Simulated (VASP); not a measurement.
Si3C: relaxation of cell and atoms with PBEsol

Crystal: Si3C.

```
C Si
1.0
     0.00000   -2.48723   -2.48723
    -2.48723    0.00000   -2.48723
     2.48723    2.48723   -4.97446
C Si
1 3
Direct
  0.87500 0.87500 0.37500
  0.37500 0.37500 0.87500
  0.75000 0.75000 0.75000
  0.25000 0.25000 0.25000
```

The cell comes from a database or a generator and needn't be the stable form of this composition.

```yaml
Program: VASP 6.6.1
Task: relaxation of cell and atoms
Functional: PBEsol
Potentials_or_basis: VASP PAW PBE potentials, recommended
Cutoff: 200 eV
k_mesh: 8 × 8 × 8
Occupations: gaussian, width 0.02 eV
Spin: no spin polarisation
Potential_folders: C C, Si Si
```

```json
{
 "Relaxed volume": "13.47 Å³/atom",
 "Relaxed cell": "a = 3.258 Å, b = 3.258 Å, c = 6.156 Å, α = 74.65°, β = 74.65°, γ = 60.00°",
 "Space group after relaxing": "R3m (No. 160)",
 "Energy gained by relaxing": "368.7 meV/atom",
 "Ionic steps": "17",
 "Pressure after relaxing": "0.0 GPa"
}
```

Forces in eV/Å, atoms in the order of the input:
```
C   -0.001 -0.001  0.001
Si   0.000  0.000  0.000
Si  -0.001 -0.001  0.001
Si   0.002  0.002 -0.002
```

Step by step:
| step | energy change (eV) | largest force (eV/Å) | pressure (GPa) | volume (Å³) |
| --- | --- | --- | --- | --- |
| 1 | 0.0000 | 4.7065 | -5.39 | 61.55 |
| 2 | -1.1839 | 1.6880 | -2.03 | 57.05 |
| 3 | -1.1887 | 1.7941 | -1.53 | 56.77 |
| 4 | -1.3695 | 0.7058 | -0.48 | 55.09 |
| 5 | -1.3699 | 1.8162 | 0.45 | 54.32 |
| 6 | -1.3795 | 1.1737 | -0.12 | 54.74 |
| 7 | -1.4630 | 0.4202 | -0.16 | 53.84 |
| 8 | -1.4630 | 0.4206 | -0.16 | 53.83 |
| 9 | -1.4714 | 0.2564 | 0.26 | 53.80 |
| 10 | -1.4726 | 0.1825 | 0.50 | 53.78 |
| 11 | -1.4744 | 0.0484 | -0.09 | 53.96 |
| 12 | -1.4744 | 0.0385 | -0.13 | 53.98 |
| 13 | -1.4746 | 0.0243 | -0.10 | 53.95 |
| 14 | -1.4747 | 0.0286 | -0.08 | 53.94 |
| 15 | -1.4747 | 0.0123 | 0.00 | 53.91 |
| 16 | -1.4747 | 0.0135 | 0.01 | 53.90 |
| 17 | -1.4747 | 0.0028 | 0.01 | 53.89 |

Final structure:
```xyz
4
Lattice="0.0000 -2.3040 -2.3040 -2.3040 0.0000 -2.3040 2.6163 2.6163 -4.9203" Properties=species:S:1:pos:R:3 pbc="T T T"
C    -1.0394   -1.0394   -5.8725
Si    1.4952    1.4952   -6.1032
Si    0.0487    0.0487   -6.9607
Si    0.1981    0.1981   -2.5021
```

Run time: 55 s on 1 thread of Intel(R) Xeon(R) Platinum 8375C CPU @ 2.90GHz (Ice Lake), with other jobs on the host, peak memory 0.12 GiB.

Caveat: the PAW data sets were made with another functional, which shifts forces and pressure a little.

A second look at the settings:

There is a fault in the input of the VASP run above. ENCUT = 200 eV lies below the default cutoff (ENMAX) of the C potential. An incomplete basis shows most in the stress, where it acts as a false pressure (Pulay stress), and so also in a relaxed cell. The usual choice for stresses is about 1.3 times the largest ENMAX.

So the calculation was run again with this line in the INCAR, and nothing else changed:

```
ENCUT = 520
```

|  | first run | second run |
| --- | --- | --- |
| relaxed volume per atom (Å³) | 13.47 | 14.32 |
| relaxed length of the first cell vector (Å) | 3.258 | 3.332 |
| relaxed length of the third cell vector (Å) | 6.156 | 6.262 |

With the change the relaxed volume per atom grows by 0.85 Å³ (6.3 %). As far as this setting goes, the second run's values are the better ones. But the second run ends far from its input cell, whose plane waves it kept, so it should be relaxed again from there. The other settings and the input cell are as before, and weren't tested.

Both runs used VASP 6.6.1, the later one in a build with local bug fixes that don't change this comparison. The second took 208 s on one core of an Intel Xeon 6975P-C, on a shared host.

Launch command:

```sh
cat potpaw_PBE.64/C/POTCAR potpaw_PBE.64/Si/POTCAR > POTCAR
mpirun -np 1 vasp_std > vasp.out
```
